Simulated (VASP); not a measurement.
# MgO (P6_3/mmc) in VASP: notebook

Aim: see how the results for MgO move with the level of theory and the settings. Levels: LDA, r2SCAN. Tasks: single point.

All numbers are computed with VASP 6.6.1; they aren't measurements. Logs are shortened: lines on timing, memory, paths and dates and some standing lists are left out, and cuts for length are marked.

### 1 The cell of the first run

It takes space group P6_3/mmc (No. 194, hexagonal). The conventional cell has a = 3.451 Å, b = 3.451 Å, c = 4.138 Å, α = 90.00°, β = 90.00°, γ = 120.00°. Within 2.6 Å of Mg (site symmetry -6m2) lie 5 O at 1.99 to 2.07 Å. Within 2.6 Å of O (site symmetry -6m2) lie 5 Mg at 1.99 to 2.07 Å.

### 2 Single point, LDA

Input file INCAR:

```
SYSTEM = MgO
  PREC = Accurate
  ENCUT = 600
  EDIFF = 1E-6
  ISMEAR = -1
  SIGMA = 0.02
  LREAL = .FALSE.
  LASPH = .TRUE.
  NELM = 120
  ALGO = Normal
  ISIF = 2
  LWAVE = .FALSE.
  LCHARG = .TRUE.
  LELF = .TRUE.
  LVHAR = .TRUE.
  NBANDS = 24
  GGA_COMPAT = .FALSE.
```

Input file KPOINTS:

```
Automatic mesh
0
G
  12 12 6
  0 0 0
```

Input file POSCAR:

```
MgO
1.0
    3.4511490779      0.0000000000      0.0000000000
   -1.7255745390      2.9887827737      0.0000000000
    0.0000000000      0.0000000000      4.1376105662
Mg O
2 2
Direct
    0.6666666667      0.3333333333      0.7500000000
    0.3333333333      0.6666666667      0.2500000000
    0.6666666667      0.3333333333      0.2500000000
    0.3333333333      0.6666666667      0.7500000000
```

Potentials or basis: VASP PAW LDA potentials, release 64 (Mg_sv, O).

Run with:

```sh
$ cat potpaw_LDA.64/Mg_sv/POTCAR potpaw_LDA.64/O/POTCAR > POTCAR
$ mpirun -np 1 vasp_std > vasp.out
```

OUTCAR:

```text
SYSTEM = MgO
   PREC = Accurate
   ENCUT = 600
   EDIFF = 1E-6
   ISMEAR = -1
   LREAL = .FALSE.
   LASPH = .TRUE.
   NELM = 120
   ISIF = 2

 ion  position               nearest neighbor table
   1  0.667  0.333  0.750-   4 1.99   4 1.99   4 1.99   3 2.07   3 2.07
   2  0.333  0.667  0.250-   3 1.99   3 1.99   3 1.99   4 2.07   4 2.07
   3  0.667  0.333  0.250-   2 1.99   2 1.99   2 1.99   1 2.07   1 2.07
   4  0.333  0.667  0.750-   1 1.99   1 1.99   1 1.99   2 2.07   2 2.07

  LATTYP: Found a hexagonal cell.
 ALAT       =     3.4511490779
 C/A-ratio  =     1.1989080949

  Lattice vectors:

 A1 = (   3.4511490779,   0.0000000000,   0.0000000000)
 A2 = (  -1.7255745390,   2.9887827737,   0.0000000000)
 A3 = (   0.0000000000,   0.0000000000,   4.1376105662)

Analysis of symmetry for initial positions (statically):
=====================================================================
 Subroutine PRICEL returns:
 Original cell was already a primitive cell.

 Routine SETGRP: Setting up the symmetry group for a
 hexagonal supercell.

 Subroutine GETGRP returns: Found 24 space group operations
 (whereof 12 operations were pure point group operations)
 out of a pool of 24 trial point group operations.

The static configuration has the point symmetry D_3d.
 The point group associated with its full space group is D_6h.

Analysis of symmetry for dynamics (positions and initial velocities):
=====================================================================
 Subroutine PRICEL returns:
 Original cell was already a primitive cell.

 Routine SETGRP: Setting up the symmetry group for a
 hexagonal supercell.

 Subroutine GETGRP returns: Found 24 space group operations
 (whereof 12 operations were pure point group operations)
 out of a pool of 24 trial point group operations.

The dynamic configuration has the point symmetry D_3d.
 The point group associated with its full space group is D_6h.

 Subroutine INISYM returns: Found 24 space group operations
 (whereof 12 operations are pure point group operations),
 and found     1 'primitive' translations

----------------------------------------------------------------------------------------

                                     Primitive cell

  volume of cell :      42.6784

  direct lattice vectors                    reciprocal lattice vectors
     3.451149078  0.000000000  0.000000000     0.289758564  0.167292185  0.000000000
    -1.725574539  2.988782774  0.000000000     0.000000000  0.334584370  0.000000000
[... 90 lines left out ...]
   LREAL  =      F    real-space projection
   EDIFFG = 0.1E-04   stopping-criterion for IOM
   NSW    =      0    number of steps for IOM
   IBRION =     -1    ionic relax: 0-MD 1-quasi-New 2-CG
   NFREE  =      0    steps in history (QN), initial steepest desc. (CG)
   ISIF   =      2    stress and relaxation
   ISYM   =      2    0-nonsym 1-usesym 2-fastsym
   POTIM  = 0.5000    time-step for ionic-motion
   TEBEG  =    0.0;   TEEND  =   0.0 temperature during run
   PSTRESS=    0.0 pullay stress
   NELECT =      32.0000    total number of electrons
   NUPDOWN=      -1.0000    fix difference up-down
   EMIN   =  10.00;   EMAX   =-10.00  energy-range for DOS
   EFERMI =   0.00;   METHOD = LEGACY
   ISMEAR =    -1;   SIGMA  =   0.02  broadening in eV -4-tet -1-fermi 0-gaus
   EFERMI_NEDOS =   21; number of points for ismear=-14 and -15
   IALGO  =     38    algorithm
   IMIX   =      4    mixing-type and parameters
     AMIX     =   0.40;   BMIX     =  1.00
     AMIX_MAG =   1.60;   BMIX_MAG =  1.00
  volume/ion in A,a.u.               =      10.67        72.00
  Fermi-wavevector in a.u.,A,eV,Ry     =   1.487267  2.810527 30.095584  2.211963
  Thomas-Fermi vector in A             =   2.600449
   LORBIT       =      0    0 simple, 1 ext, 2 COOP (PROOUT), +10 PAW based schemes
   GGA     = CA    functional components
   LHFCALC =     F    Hartree Fock is set to
   AEXX    =    0.0000 exact exchange contribution
   IVDW    =     0    specifies the selected vdW correction
   LEPSILON=     F    determine dielectric tensor
   LRPA    =     F    only Hartree local field effects (RPA)
 non-spin polarized calculation
  energy-cutoff  :      600.00
  volume of cell :       42.68
 maximum number of plane-waves:      1443
 NGX is ok and might be reduce to    28
   NGX = 13   NGY = 13   NGZ = 17

 number of electron      32.0000000 magnetization

 Free energy of the ion-electron system (eV)
  ---------------------------------------------------
  ext. energy  EPLUGINS =         0.00000000
  ---------------------------------------------------
  free energy    TOTEN  =       -26.17226467 eV

  energy without entropy =      -26.17226467  energy(sigma->0) =      -26.17226467

 E-fermi :   2.2749     XC(G=0): -11.0362

 val. band max:        1.6257519308   @ k =   0.0000   0.0000   0.0000
 cond. band min:       5.1251340190   @ k =   0.0000   0.0000   0.0000
 fundamental gap:      3.4993820882
 Fermi energy:         2.2748692387

 k-point     1 :       0.0000    0.0000    0.0000
  band No.  band energies     occupation
      1     -69.5755      2.00000
      2     -69.5597      2.00000
      3     -37.1185      2.00000
      4     -37.0925      2.00000
      5     -37.0925      2.00000
      6     -37.0603      2.00000
[... 637 lines left out ...]
     23      15.8368      0.00000
     24      16.1676      0.00000

 [... further k-points ...]

------------------------ aborting loop because EDIFF is reached ----------------------------------------

  FORCE on cell =-STRESS in cart. coord.  units (eV):
  Direction    XX          YY          ZZ          XY          YZ          ZX
  --------------------------------------------------------------------------------------
  -------------------------------------------------------------------------------------
  Total        0.0927681      0.0927681      0.1015957     -0.0000000     -0.0000000      0.0000000
  in kB        3.4825842      3.4825842      3.8139768     -0.0000000     -0.0000000      0.0000000
  external PRESSURE =       3.5930484 kB  Pullay stress =       0.0000000 kB

 VOLUME and BASIS-vectors are now :
 -----------------------------------------------------------------------------
  energy-cutoff  :      600.00
  volume of cell :       42.68
      direct lattice vectors                 reciprocal lattice vectors
     3.451149078  0.000000000  0.000000000     0.289758564  0.167292185  0.000000000
    -1.725574539  2.988782774  0.000000000     0.000000000  0.334584370  0.000000000
     0.000000000  0.000000000  4.137610566     0.000000000  0.000000000  0.241685384

 POSITION                                       TOTAL-FORCE (eV/Angst)
 -----------------------------------------------------------------------------------
      1.72557      0.99626      3.10321         0.000000      0.000000      0.000000
     -0.00000      1.99252      1.03440         0.000000     -0.000000      0.000000
      1.72557      0.99626      1.03440         0.000000     -0.000000     -0.000000
     -0.00000      1.99252      3.10321        -0.000000      0.000000     -0.000000
 -----------------------------------------------------------------------------------
    total drift:                                0.000000      0.000000     -0.000000

  FREE ENERGIE OF THE ION-ELECTRON SYSTEM (eV)
  ---------------------------------------------------
  free  energy   TOTEN  =       -26.1722646720 eV

  energy  without entropy=      -26.1722646720  energy(sigma->0) =      -26.17226467
```

OSZICAR:

```text
N       E                     dE             d eps       ncg     rms          rms(c)
DAV:   1     0.362388713939E+03    0.36239E+03   -0.22620E+04  3840   0.173E+03
DAV:   2     0.411753953431E+01   -0.35827E+03   -0.34581E+03  4304   0.511E+02
DAV:   3    -0.277092314563E+02   -0.31827E+02   -0.31242E+02  6184   0.117E+02
DAV:   4    -0.302080985204E+02   -0.24989E+01   -0.24942E+01  3800   0.316E+01
DAV:   5    -0.302983735027E+02   -0.90275E-01   -0.90270E-01  4416   0.490E+00    0.127E+01
DAV:   6    -0.263370892819E+02    0.39613E+01   -0.98883E+00  4056   0.204E+01    0.415E+00
DAV:   7    -0.262450990252E+02    0.91990E-01   -0.42385E-01  4392   0.457E+00    0.241E+00
DAV:   8    -0.261753468559E+02    0.69752E-01   -0.13173E-01  4096   0.284E+00    0.478E-01
DAV:   9    -0.261720443804E+02    0.33025E-02   -0.11300E-02  4968   0.744E-01    0.116E-01
DAV:  10    -0.261722777029E+02   -0.23332E-03   -0.74328E-04  4112   0.176E-01    0.293E-02
DAV:  11    -0.261722689465E+02    0.87563E-05   -0.24445E-05  4424   0.408E-02    0.197E-02
DAV:  12    -0.261722647189E+02    0.42276E-05   -0.96502E-06  4280   0.346E-02    0.360E-03
DAV:  13    -0.261722646720E+02    0.46977E-07   -0.12793E-06  2880   0.879E-03
   1 F= -.26172265E+02 E0= -.26172265E+02  d E =-.168669E-16
```

Run time: 33 s. Hardware: 1 thread of Intel Xeon 6975P-C (Granite Rapids), shared host; peak memory 0.2 GiB.

What came out:

```yaml
Free_energy: -26.1723 eV
Pressure: 0.4 GPa
Band_gap_on_the_k_mesh: 3.50 eV, direct
```

Caveat: the cutoff is under 1.25 times the usual one of these potentials, so pressure, stress and relaxed cells hold a basis-set (Pulay) error. A k mesh can miss the band edges.

### 3 Single point, r2SCAN

This run uses another cell than the first one, of 11.00 Å³/atom, 1.031 times its volume.

Input file POSCAR:

```
MgO
1.0
    3.4840780556      0.0000000000      0.0000000000
   -1.7420390278      3.0173001049      0.0000000000
    0.0000000000      0.0000000000      4.1853174871
Mg O
2 2
Direct
    0.6666666667      0.3333333333      0.7500000000
    0.3333333333      0.6666666667      0.2500000000
    0.6666666667      0.3333333333      0.2500000000
    0.3333333333      0.6666666667      0.7500000000
```

Input file INCAR.step1:

```
PREC = Accurate ; ENCUT = 660
ISMEAR = 0 ; SIGMA = 0.01
LREAL = False ; LASPH = True
NELM = 120 ; NBANDS = 24
GGA = PE ; ALGO = Normal
EDIFF = 1E-5 ; LWAVE = True
LCHARG = False ; GGA_COMPAT = False
```

Input file INCAR.step2:

```
PREC = Accurate ; ENCUT = 660
EDIFF = 1E-6 ; ISMEAR = 0
SIGMA = 0.01 ; LREAL = False
LASPH = True ; NELM = 120
ALGO = Normal ; ISIF = 2
LWAVE = False ; LCHARG = False
METAGGA = R2SCAN ; LMIXTAU = True
NBANDS = 24 ; ISTART = 1
GGA_COMPAT = False
```

Input file KPOINTS:

```
Automatic mesh
0
Gamma
  12 12 6
```

Potentials or basis: VASP PAW PBE potentials, release 64 (Mg_sv, O).

Run with:

```sh
$ cat potpaw_PBE.64/Mg_sv/POTCAR potpaw_PBE.64/O/POTCAR > POTCAR
$ cp INCAR.step1 INCAR
$ mpirun -np 1 vasp_std > vasp.out
$ cp INCAR.step2 INCAR
$ mpirun -np 1 vasp_std > vasp.out
```

Run time: 2.7 min. Hardware: 1 thread of Intel Xeon 6975P-C (Granite Rapids), shared host; peak memory 0.23 GiB.

Results (log left out):

| Property | Result |
| --- | --- |
| Free energy | -32.0970 eV |
| Pressure | -0.2 GPa |
| Band gap on the k mesh | 4.11 eV, direct |

Levels at points of the mesh, in eV from the valence-band top:
| k point | band 12 | band 13 | band 14 | band 15 | band 16 | band 17 | band 18 | band 19 | band 20 | band 21 |
| --- | --- | --- | --- | --- | --- | --- | --- | --- | --- | --- |
| (0.00, 0.00, 0.00) | -1.76 | -1.76 | -0.84 | -0.84 | 0.00 | 4.11 | 10.46 | 13.17 | 13.51 | 13.51 |
| (0.50, 0.00, 0.00) | -2.38 | -2.36 | -1.96 | -1.30 | -0.54 | 7.67 | 10.07 | 10.62 | 13.38 | 13.96 |
| (0.00, 0.00, 0.50) | -2.41 | -1.32 | -1.32 | -1.32 | -1.32 | 7.16 | 7.16 | 13.89 | 13.89 | 13.89 |
| (0.50, 0.00, 0.50) | -3.87 | -1.55 | -1.55 | -0.83 | -0.83 | 8.04 | 8.04 | 13.07 | 13.07 | 15.18 |

Caveat: the PAW data sets were made with another functional, which shifts forces and pressure a little.

Follow-up:

There is a fault in the input of one of the VASP runs behind these results (MgO, LDA, 12×12×6 mesh, Mg_sv). ENCUT = 600 eV leaves little margin over the default cutoff (ENMAX) of the Mg_sv potential. An incomplete basis shows most in the stress, where it acts as a false pressure (Pulay stress), and so also in a relaxed cell. The usual choice for stresses is about 1.3 times the largest ENMAX.

So the calculation was run again with this line in the INCAR, all else as before:

```
ENCUT = 650
```

|  | first run | second run |
| --- | --- | --- |
| pressure (GPa) | 0.36 | 0.03 |
| gap on the k mesh (eV) | 3.50 | 3.50 |

With the change the pressure falls by 0.33 GPa. As far as this setting goes, the second run's values are the better ones. The other settings and the input cell are as before, and weren't tested.

Both runs used VASP 6.6.1, the later one in a build with local bug fixes that don't change this comparison. The second took 37 s on one core of an Intel Xeon 6975P-C, on a shared host.
